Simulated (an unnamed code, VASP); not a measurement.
# Cross-check of Te2Mo between VASP and the unnamed code, part 2 of 3

Wanted: the spread between two codes on one cell, functional and k mesh. The cell is taken from a series of runs on this material, whose earlier steps may have relaxed, scaled, displaced or heated it; both programs get it as it stands.

VASP 6.6.1 and the unnamed code.

So far: The structure; VASP: zone-centre phonons, PBEsol, pair 1.

## (3) the unnamed code: zone-centre phonons, PBEsol, pair 1

Level of this step: the unnamed code beside VASP: Kohn-Sham DFT, plane waves, PBEsol (unnamed code).

The unnamed code runs on its PAW soft_1 files.

The same cell, functional and mesh now go to the unnamed code, which takes its cutoff from its data sets.

The input, input.yaml:

```yaml
crystal:
  lattice:
    - [3.6655248918, 0.0, 0.0]
    - [-1.8327624459, 3.0232739756, 0.0]
    - [0.0, 0.0, 31.0]
  atoms:
    - { symbol: Mo, position: [0.3305912049, 0.6611824099, 0.3225806452] }
    - { symbol: Te, position: [0.6680377309, 0.3360754618, 0.3796762793] }
    - { symbol: Te, position: [0.6680377309, 0.3360754618, 0.2654850111] }
  periodic: [true, true, false]
kpoints:
  mp_grid: { grid: [9, 9, 1] }
hamiltonian:
  xc: pbesol
  pseudopotentials: { kind: paw, paw: { folder: soft_1 }, xc_functional: pbe }
scf:
  occupations: { method: fixed }
output:
  eigenvalues: true
phonons:
  method: dfpt
```

On the command line:

```
$ dft run input.yaml --threads 4 --pin off --max-ram 16384MiB --backend cpu --events-out ev --progress --plain --runs-dir out
```

Numbers of over 12 decimals in the logs are rounded to 6 here.

Log:

```text
Warning: crystal.symmetry: narrowed to the stabiliser of the run's FFT grids — unitary ops 4 → 2. A phonons.method: dfpt run fills in the rows of the dynamical matrix that it does not solve by its symmetry operations, which is exact only for operations that map its FFT grids onto themselves: filled in by any other, the frequencies could depend on the order in which like atoms are typed, or, by more than the grids' own error, on where the crystal sits among the grids' points. Excluded: 2 operations. The run can therefore solve more perturbations, solve them on more k-points, or both, and cost more. [rest of the remark cut]
Engine: dft, aarch64-unknown-linux-gnu
Pseudopotentials: kind: paw
Pseudopotential: Mo, paw, valence charge 14, recommended cutoff 420 eV (normal), soft_1/Mo.paw
Pseudopotential: Te, paw, valence charge 16, recommended cutoff 420 eV (normal), soft_1/Te.paw
Functional definition: PBEsol
  exchange = pbesol_x
  correlation = pbesol_c
Crystal: 3 atoms, lattice volume = 343.538 Å³
Basis set: ecut = 420 eV, 6635 PW (Γ), exchange–correlation on 60×60×432 points (8 copies of the dense FFT grid, shifted against one another)
Bands: 28, of which v1, the nominal top of the filled ones, is band 23 counted from 1 (22 counted from 0)
Symmetry: 4 space group operations
k-points: 25 of 81 (irreducible under 2 space group operations, time reversal used)
Non-local potential: Mo, projectors of the file, l = 0: 3, l = 1: 2, l = 2: 2, l = 3: 1
Non-local potential: Te, projectors of the file, l = 0: 2, l = 1: 2, l = 2: 2, l = 3: 1
PAW form: soft (Blöchl's): semilocal exchange-correlation on the pseudo side does not see the compensation charge
PAW frozen core: Mo, regenerated for the run's functional, and the local potential with it (the file was generated under x = pbe(κ = 0.804, μ = 0.219515), c = pbe(β = 0.066725))
PAW frozen core: Te, regenerated for the run's functional, and the local potential with it (the file was generated under x = pbe(κ = 0.804, μ = 0.219515), c = pbe(β = 0.066725))
PAW one-centre angular grid: Mo, 590 points (default); XC on 64 Gauss nodes
PAW one-centre angular grid: Te, 590 points (default); XC on 64 Gauss nodes
Initial density: superposition of atomic densities (neutral atoms: chi_scale 0, normalization atom)
Initial wavefunctions: pseudopotential atomic-orbital guess
Functional: x = pbesol(κ = 0.804, μ = 0.123457), c = pbesol(β = 0.046)
SCF iter   1: F=—  HF=-18702.171655 eV  |F-HF|=—  |Δ(HF+E_count)|=         —  Δρ=2.44e-2  dr2=2.82e0  ethr=3.10e-3  ⟨swp⟩=7.6  Hψ=3591  notcnv=0  defer=69
preconditioner: auto → Resta (q_TF=auto, 1.951 Å⁻¹)  ε∞=2.2  [insulator: Δε(μ)=0.997 eV  Ē_g=7.665 eV  n_scr=18 (ndim 8)  ℏωp=8.5 eV  f_vac=0.746  ε∞_Penn≈2.2  vacuum switching on, ρ_ref=4.3e-3 e/Å³]
SCF iter   2: F=—  HF=-18701.816088 eV  |F-HF|=—  |Δ(HF+E_count)|=   3.56e-1  Δρ=1.63e-2  dr2=3.22e0  ethr=3.10e-3  ⟨swp⟩=4.0  Hψ=1794  notcnv=0  defer=71
SCF iter   3: F=—  HF=-18701.497981 eV  |F-HF|=—  |Δ(HF+E_count)|=   3.18e-1  Δρ=9.59e-3  dr2=4.99e-1  ethr=3.10e-3  ⟨swp⟩=4.1  Hψ=1280  notcnv=0  defer=67
SCF iter   4: F=—  HF=-18701.427052 eV  |F-HF|=—  |Δ(HF+E_count)|=   7.09e-2  Δρ=3.42e-3  dr2=4.05e-2  ethr=1.08e-3  ⟨swp⟩=2.8  Hψ=1157  notcnv=0  defer=70
SCF iter   5: F=—  HF=-18701.420293 eV  |F-HF|=—  |Δ(HF+E_count)|=   6.76e-3  Δρ=5.37e-4  dr2=8.09e-4  ethr=8.82e-5  ⟨swp⟩=3.6  Hψ=1308  notcnv=0  defer=75
SCF iter   6: F=—  HF=-18701.420386 eV  |F-HF|=—  |Δ(HF+E_count)|=   9.37e-5  Δρ=1.34e-4  dr2=8.57e-5  ethr=1.76e-6  ⟨swp⟩=3.4  Hψ=1424  notcnv=0  defer=75
SCF iter   7: F=—  HF=-18701.420383 eV  |F-HF|=—  |Δ(HF+E_count)|=   3.48e-6  Δρ=1.78e-5  dr2=1.69e-6  ethr=1.86e-7  ⟨swp⟩=3.5  Hψ=1361  notcnv=0  defer=74
SCF iter   8: F=—  HF=-18701.420474 eV  |F-HF|=—  |Δ(HF+E_count)|=   9.16e-5  Δρ=5.75e-6  dr2=1.46e-7  ethr=3.67e-9  ⟨swp⟩=3.5  Hψ=1472  notcnv=0  defer=72
SCF iter   9: F=—  HF=-18701.420474 eV  |F-HF|=—  |Δ(HF+E_count)|=   1.22e-7  Δρ=1.32e-6  dr2=7.68e-9  ethr=3.17e-10  ⟨swp⟩=3.7  Hψ=1525  notcnv=0  defer=72
SCF iter  10: F=—  HF=-18701.420474 eV  |F-HF|=—  |Δ(HF+E_count)|=   3.72e-9  Δρ=3.56e-7  dr2=4.55e-10  ethr=1.67e-11  ⟨swp⟩=3.1  Hψ=1426  notcnv=0  defer=71
SCF iter  11: F=-18701.420474 eV  HF=-18701.420474 eV  |F-HF|=3.64e-11  |Δ(HF+E_count)|=  3.60e-10  Δρ=9.65e-8  dr2=4.84e-11  ethr=1.00e-12  ⟨swp⟩=28.6  Hψ=7901  notcnv=0
SCF 1 converged in 11 iterations: F = -18701.420474 eV  dr2 = 4.84e-11
  greatest PAW one-centre occupation: 0.998 electrons in one spin orbital (limit 2), on the Mo atom at site 0 (counted from 0), in its partial waves of l = 0
DFPT response loops at Γ: preconditioner auto → none (the input reference at scf.mixing.eps_inf says where Resta's filter doesn't serve); β = 0.50; Broyden in place of MSR1
SCF converged after 11 iterations
Free energy (F): -18701.420474 eV
Harris-Foulkes:  -18701.420474 eV  (|F-HF|=3.64e-11)
Internal energy: -18701.420474 eV  (E = F + TS)
E sigma→0 (E₀):  -18701.420474 eV
Fermi energy:    -5.027227 eV
--- Per-component energies (eV) ---
  E_band       = -1363.857271
  E_kinetic    = 767.560632
  E_local      = -106818.338751  (includes V_loc(G=0)·N_el)
  E_nonlocal   = 289.168982
  E_hartree    = 52888.099925
  E_xc         = -417.692425
  E_vxc        = -422.299716  (∫ρ·V_xc dr)
  E_paw        = -12343.308425  (= ΣΔE_a)
  E_vpaw       = -956.148821  (= ΣTr[D̂ρ^β])
  E_aug_tail   = 0.000218  (compensation charges beyond the density's cutoff)
  E_ewald      = 46932.130447
  E_core_change = 0.958922  (= ΣΔE_core)
  E_smearing   = -0.000000  (= −TS)
  E_closure    = 0.000000  (closes the sum)
  Σ components = -18701.420474   (vs F -18701.420474, Δ=0.00e0)
--- Band table (eV; the first three rows and the last of 25) ---
  k-point 0: bands = [... 19 lower, -6.5481, -6.0959, -5.8246, -5.3257, -2.1125, -1.8913 (-1.8913°), -1.8538 (-1.8538°), -1.4894, ... 1 higher]
  k-point 1: bands = [... 19 lower, -6.8285, -6.3399, -5.6391, -5.3493, -2.5034, -2.2777, -2.2545, -1.9516, ... 1 higher]
  k-point 2: bands = [... 19 lower, -6.8574, -6.4709, -5.8406, -5.5607, -3.2041, -2.9393, -2.8597, -1.6765, ... 1 higher]
  k-point 24: bands = [... 19 lower, -7.7142, -7.3338, -6.1569, -5.3335, -3.6308, -3.5386, -2.7707, -1.4990, ... 1 higher]
  ° read free of the cell's end (the report's vacuum.weakly_bound_levels)
--- Phonons (Γ-DFPT): 9 representative perturbations + reference, on 25 of 81 k-points (Σ response iterations 36) ---
  ASR residual: 1.640e-4 → 0.000e0 eV/Å²; symmetrization residual: 5.527e-5 eV/Å²
  The last average, over the group as it would stand without the narrowing to the FFT grids, took up to 1.817e-5 eV/Å² of the zone centre's force constants
  ASR residual per site (eV/Å²): 1.64e-4 6.25e-5 6.35e-5
  Γ frequencies (cm⁻¹): 0.00 0.00 0.00 116.21 116.96 172.37 230.81 236.97 290.75
  non-analytic LO–TO correction: not included (Born effective charges unavailable; polar crystals: no LO–TO splitting at Γ)
```

Wall time 80 s (4 threads of Arm Neoverse V1, shared host); peak memory 1.3 GiB.

The column dr2 measures how far the density is from self-consistency, as an energy; F and HF (Harris–Foulkes) agree once it is small.

## (4) Comparison

Known differences besides the potentials themselves: fixed occupations in the unnamed code, narrow Gaussian smearing in VASP; the unnamed code cuts the interaction across the vacuum, VASP repeats the sheet with a dipole correction (LDIPOL); the data sets hold 46 valence electrons in the unnamed code (on its PAW soft_1 files) and 26 in VASP; the cutoff is 420 eV in the unnamed code and 500 eV in VASP; the unnamed code makes its cores anew for this functional, VASP keeps those of its PBE data sets. Total energies have different zeros and are not compared.

Compared:

```csv
quantity,unnamed code,VASP,difference
frequency 1 of the sorted lists (cm⁻¹),0.0,-107.7,+107.7
```

That frequency is where the two lists differ most. Here are all the zone-centre modes by rising frequency (cm⁻¹; imaginary ones negative). Three are rigid translations and should lie at zero:

| program | modes |
| --- | --- |
| unnamed code | 0.0, 0.0, 0.0, 116.2, 117.0, 172.4, 230.8, 237.0, 290.8 |
| VASP | -107.7, -0.1, -0.1, 116.3, 117.2, 173.1, 230.8, 237.0, 381.5 |

Not compared: the zone-centre modes one by one (VASP has an acoustic mode far from zero). Where the cell holds vacuum, a pressure given here is an average over it and none of the material.

## (5) the unnamed code: zone-centre phonons, PBEsol, pair 2

Second derivatives magnify differences that forces hide, and they need a tight electronic threshold.

The cell is taken from a series of runs on this material, whose earlier steps may have relaxed, scaled, displaced or heated it; both programs get it as it stands.

input.yaml, the sections that differ from step 3:

```yaml
crystal:
  lattice:
    - [3.4909760873, 0.0, 0.0]
    - [-1.7454880436, 3.1744376746, 0.0]
    - [0.0, 0.0, 31.0]
  atoms:
    - { symbol: Mo, position: [0.335720094, 0.6714401881, 0.3225806452] }
    - { symbol: Te, position: [0.6654732862, 0.3309465726, 0.3796808638] }
    - { symbol: Te, position: [0.6654732862, 0.3309465726, 0.2654804266] }
  periodic: [true, true, false]
# kpoints, hamiltonian, scf, output, phonons: as in step 3
```

Log:

```text
[...]
Crystal: 3 atoms, lattice volume = 343.538 Å³
Basis set: ecut = 420 eV, 6633 PW (Γ), exchange–correlation on 60×60×432 points (8 copies of the dense FFT grid, shifted against one another)
Bands: 28, of which v1, the nominal top of the filled ones, is band 23 counted from 1 (22 counted from 0)
Symmetry: 4 space group operations
[...]
k-point 24: bands = [... 19 lower, -7.7709, -7.0986, -6.0251, -5.5789, -3.6086, -3.1691, -2.9377, -1.3235, ... 1 higher]
  ° read free of the cell's end (the report's vacuum.weakly_bound_levels)
[...]
ASR residual: 2.652e-4 → 0.000e0 eV/Å²; symmetrization residual: 4.623e-5 eV/Å²
[...]
ASR residual per site (eV/Å²): 2.65e-4 6.68e-5 5.82e-5
  Γ frequencies (cm⁻¹): 0.00 0.00 0.00 115.76 117.33 172.31 231.32 236.48 290.66
[...]
[key lines of the parts left out:]
SCF converged after 11 iterations
Free energy (F): -18701.418184 eV
Fermi energy:    -5.026634 eV
```

It took 78 s on 4 threads of Arm Neoverse V1, shared host; peak memory 1.3 GiB.

## (6) VASP: zone-centre phonons, PBEsol, pair 2

The same cell, functional and mesh now go to VASP, with its own data sets.

The input, INCAR:

```
SYSTEM = Te2Mo
PREC = Accurate
ENCUT = 500
EDIFF = 1E-08
NELM = 120
ISMEAR = 0
SIGMA = 0.01
LREAL = .FALSE.
ALGO = Normal
GGA = PS
NBANDS = 19
LASPH = .TRUE.
LORBIT = 11
LWAVE = .FALSE.
LCHARG = .FALSE.
ISIF = 2
LDIPOL = .TRUE.
IDIPOL = 3
DIPOL = 0.5 0.5 0.323
LVHAR = .TRUE.
IBRION = 8
GGA_COMPAT = .FALSE.
EFERMI = MIDGAP
NELMDL = -8
KPAR = 2
```

The input, POSCAR:

```
Te2Mo
1.0
    3.4909760873      0.0000000000      0.0000000000
   -1.7454880436      3.1744376746      0.0000000000
    0.0000000000      0.0000000000     31.0000000000
Mo Te
1 2
Direct
    0.3357200940      0.6714401881      0.3225806452
    0.6654732862      0.3309465726      0.3796808638
    0.6654732862      0.3309465726      0.2654804266
```

The input, KPOINTS:

```
Automatic mesh
0
Gamma
9 9 1
0 0 0
```

The projector-augmented-wave data sets are Mo_sv and Te (PBE family, release 64).

On the command line:

```
$ mpirun -np 2 vasp_std
```

Log:

```text
[banner, memory and clock lines left out]
running    2 mpi-ranks, on    1 nodes
[...]
[... a notice as in an earlier step ...]

 LDA part: xc-table for (Slater+PW92), standard interpolation
 POSCAR, INCAR and KPOINTS ok, starting setup
[...]
entering main loop
       N       E                     dE             d eps       ncg     rms          rms(c)
DAV:   1     0.129520025239E+03    0.12952E+03   -0.11807E+04  1350   0.955E+02
DAV:   2    -0.887848464657E+01   -0.13840E+03   -0.13607E+03  1343   0.189E+02
DAV:   3    -0.200907954828E+02   -0.11212E+02   -0.11127E+02  1368   0.469E+01
DAV:   4    -0.203212580716E+02   -0.23046E+00   -0.22963E+00  1370   0.698E+00
[...]
DAV:  29    -0.195474501012E+02   -0.25495E-07    0.30082E-09   664   0.412E-05    0.602E-05
DAV:  30    -0.195474501162E+02   -0.14957E-07    0.30163E-09   617   0.313E-05    0.181E-05
DAV:  31    -0.195474501189E+02   -0.26698E-08    0.30766E-09   613   0.180E-05
   1 F= -.19547450E+02 E0= -.19547450E+02  d E =0.000000E+00
[...]
RMM:  12    -0.387600105226E-01    0.15107E-07    0.10466E-08  1637   0.445E-05    0.694E-06
RMM:  13    -0.387599999135E-01    0.10609E-07    0.61971E-08  1709   0.374E-05    0.297E-06
RMM:  14    -0.387600038380E-01   -0.39244E-08    0.66015E-08  1590   0.371E-05    0.192E-06
 first order change of Fermi-energy  -0.27597E-01
 force on displaced ion       2 direction 2 :  -0.000  -6.590   0.495
 Linear response progress:
  Degree of freedom:   6/  6
       N       E                     dE             d eps       ncg     rms          rms(c)
RMM:   1    -0.113713026133E+00   -0.11371E+00   -0.29372E-02  2462   0.159E+00
RMM:   2    -0.833984304420E-01    0.30315E-01   -0.12890E-02  1631   0.539E-01    0.319E-01
RMM:   3    -0.786410700757E-01    0.47574E-02   -0.19014E-02  1611   0.416E-01    0.213E-01
RMM:   4    -0.773145179002E-01    0.13266E-02   -0.10384E-03  1485   0.151E-01    0.107E-01
[...]
RMM:  22    -0.776816156700E-01   -0.20467E-07   -0.20424E-07  1475   0.697E-05    0.198E-06
RMM:  23    -0.776816726946E-01   -0.57025E-07   -0.78042E-08  1528   0.702E-05    0.149E-06
RMM:  24    -0.776816826330E-01   -0.99384E-08   -0.82298E-08  1081   0.676E-05    0.105E-06
 first order change of Fermi-energy   0.13005E+01
 force on displaced ion       2 direction 3 :   0.000   0.496  -7.053
 Linear response finished
```

OUTCAR, selected parts (step 6):

```text
  Total       -0.5539687     -2.6228909      0.1013504     -0.0000000      0.0000000      0.0000000
  in kB       -2.5835712    -12.2325058      0.4726728     -0.0000000      0.0000000      0.0000000
  external PRESSURE =      -4.7811347 kB  Pullay stress =       0.0000000 kB

 POSITION                                       TOTAL-FORCE (eV/Angst)
 -----------------------------------------------------------------------------------
     -0.00000      2.13145     10.00000         0.000000      0.002088      0.000000
      1.74549      1.05057     11.77011        -0.000000     -0.001044      0.030957
      1.74549      1.05057      8.22989        -0.000000     -0.001044     -0.030957
 -----------------------------------------------------------------------------------
    total drift:                                0.000001     -0.000224      0.000000

[... 1 part as in an earlier step ...]

[... 1 further part left out ...]
```

## (7) Comparison

What differs besides the data sets and the points named for the pairs above, as far as they apply: the data sets hold 46 valence electrons in the unnamed code (on its PAW soft_1 files) and 26 in VASP. Total energies have different zeros and are not compared.

Compared:

```
                              quantity  unnamed   VASP  difference
frequency 1 of the sorted lists (cm⁻¹)     0.0  -107.7      +107.7
```

That frequency is where the two lists differ most. Here are all the zone-centre modes by rising frequency (cm⁻¹; imaginary ones negative). Three are rigid translations and should lie at zero:

| program | modes |
| --- | --- |
| unnamed code | 0.0, 0.0, 0.0, 115.8, 117.3, 172.3, 231.3, 236.5, 290.7 |
| VASP | -107.7, 0.0, 0.0, 116.1, 117.4, 173.0, 231.4, 236.5, 381.4 |

Not compared: the zone-centre modes one by one (VASP has an acoustic mode far from zero). Where the cell holds vacuum, a pressure given here is an average over it and none of the material.

## A fault in the set-up: the dipole correction in a response run

The input of VASP's phonon run in step 6 combines linear response (IBRION = 8) with the dipole correction (LDIPOL). VASP doesn't warn of that, but in this version the combination can spoil the modes that move atoms along the normal. The modes show it: a free slab can be moved in any direction at no cost, so three of them must be zero, yet only two lie within 10 cm⁻¹ of zero.

The rerun leaves the dipole correction out. Changes to INCAR:

```diff
-LDIPOL = .TRUE.
-IDIPOL = 3
-DIPOL = 0.5 0.5 0.323
-LVHAR = .TRUE.
-KPAR = 2
+KPAR = 8
```

KPAR shares the k points among the ranks. The runs of the test:

| run | LDIPOL |
| --- | --- |
| first run | on |
| rerun | off |
| finite displacements | on |

The modes in cm⁻¹, with imaginary ones negative and each column sorted, so that a row need not be the same vibration throughout:

| no. | first run | rerun | finite displacements | unnamed code, unchanged |
| --- | --- | --- | --- | --- |
| 1 | -107.7 | -0.1 | 0.0 | 0.0 |
| 2 | 0.0 | 0.0 | 0.0 | 0.0 |
| 3 | 0.0 | 0.0 | 0.0 | 0.0 |
| 4 | 116.1 | 115.9 | 115.8 | 115.8 |
| 5 | 117.4 | 117.4 | 117.4 | 117.3 |
| 6 | 173.0 | 173.0 | 173.0 | 172.3 |
| 7 | 231.4 | 231.4 | 231.4 | 231.3 |
| 8 | 236.5 | 236.5 | 236.5 | 236.5 |
| 9 | 381.4 | 291.5 | 291.6 | 290.7 |

Finite displacements (IBRION = 6) are an independent check, and do work with the dipole correction. Row by row, the rerun and that check differ by at most 0.2 cm⁻¹. The first run was on 2 MPI ranks of Intel Xeon Platinum 8488C (Sapphire Rapids), shared host. The new runs used another build of VASP 6.6.1, on 8 MPI ranks of AMD EPYC (Zen 3) in a virtual machine, shared host.

Other runs of this study shared this setting, and were rerun too (modes are numbered from the lowest):

| run | quantity | first | rerun |
| --- | --- | --- | --- |
| PBEsol phonon run, first cell vector 3.666 Å | mode 1 (cm⁻¹) | -107.7 | -0.1 |
|  | mode 9 (cm⁻¹) | 381.5 | 291.6 |

Row by row, the first run and the rerun differ most at no. 1 (-107.7 against -0.1 cm⁻¹) and no. 9 (381.4 against 291.5 cm⁻¹). Row by row, the rerun and the unnamed code differ by at most 0.9 cm⁻¹. The new values replace the first ones. The other numbers above are still those of the first settings.

[end of part 2 of 3]

[Lines on the potential files, build, host, timing and source positions are cut from VASP's logs without a mark.]

[Logs are printed without paths, hosts, clocks, repeated set-up lines and the standing remarks that a program may print on its own settings, such as how far it seeks lower states.]

[Hosts, paths, dates, database ids (printed as entryN), source tags and the programs' standing remarks are cut or masked in the printed files.]

[VASP runs that did not converge can be left out without a line of their own.]
